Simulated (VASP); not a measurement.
# Th: single point with PBE

Cluster: Th, in a box.

```
Th
1.0
    10.00000    0.00000    0.00000
     0.00000   10.00000    0.00000
     0.00000    0.00000   10.00000
Th
1
Direct
  0.01300 0.02700 0.04100
```

```json
{
 "Program": "VASP 6.6.1",
 "Task": "single point",
 "Functional": "PBE",
 "Potentials or basis": "VASP PAW PBE potentials, release 64 (Th)",
 "Cutoff": "400 eV",
 "k mesh": "1 × 1 × 1",
 "Occupations": "fermi-dirac, width 0.1 eV",
 "Spin": "collinear spin, ferromagnetic start",
 "Starting moments": "[2.0] μB",
 "Dipole correction": "no",
 "Further INCAR settings": "ALGO = Normal; EDIFF = 1e-06; NBANDS = 16"
}
```

The gap between the frontier levels is zero (filled and empty bands touch), the net moment is 2.00 μB per cell and the site moments are Th +1.16 μB. The valence electrons inside the program's atomic spheres are Th 9.08.

Levels at points of the mesh, in eV from the Fermi level:
Spin up:
```csv
k point,band 1,band 2,band 3,band 4,band 5,band 6,band 7,band 8,band 9,band 10
"(0.00, 0.00, 0.00)",-41.77,-19.62,-19.62,-19.62,-1.32,0.06,0.06,0.06,0.10,0.10
```
Spin down:
```csv
k point,band 3,band 4,band 5,band 6,band 7,band 8
"(0.00, 0.00, 0.00)",-18.93,-18.93,-0.67,0.78,0.78,0.78
```

Run time: 2.7 min on 1 thread of Intel(R) Xeon(R) Platinum 8375C CPU @ 2.90GHz (Ice Lake), on a shared host, peak memory 0.91 GiB.

Caveat: spin-orbit coupling is left out, which moves the levels of the heavy elements.

Refining the calculation:

There is a warning in the output of the VASP run above:

```
Your highest band is occupied at some k-points! Unless you are
performing a calculation for an insulator or semiconductor, without
unoccupied bands, you have included TOO FEW BANDS!! Please increase
the parameter NBANDS in file INCAR to ensure that the highest band
is unoccupied at all k-points. It is always recommended to include
a few unoccupied bands to accelerate the convergence of
molecular-dynamics runs (even for insulators or semiconductors),
since the presence of unoccupied bands improves wavefunction
prediction and helps to suppress 'band-crossings'.
```

With 16 bands the highest one wasn't always empty. A run without an empty band can't tell whether further states should be occupied, and if they should, its results are off.

So the calculation was run again with this line in the INCAR, and nothing else changed:

```
NBANDS = 23
```

The warning no longer appears.

|  | first run | second run |
| --- | --- | --- |
| size of the cell's net moment (μB) | 2.00 | 2.00 |

Here the values hardly move, which could only be known by checking.

Both runs used VASP 6.6.1, the later one in a build with local bug fixes. The second took 131 s on one core of an Intel Xeon 6975P-C, on a shared host.

The run was launched with:

```sh
cat potpaw_PBE.64/Th/POTCAR > POTCAR
mpirun -np 1 vasp_gam > vasp.out
```
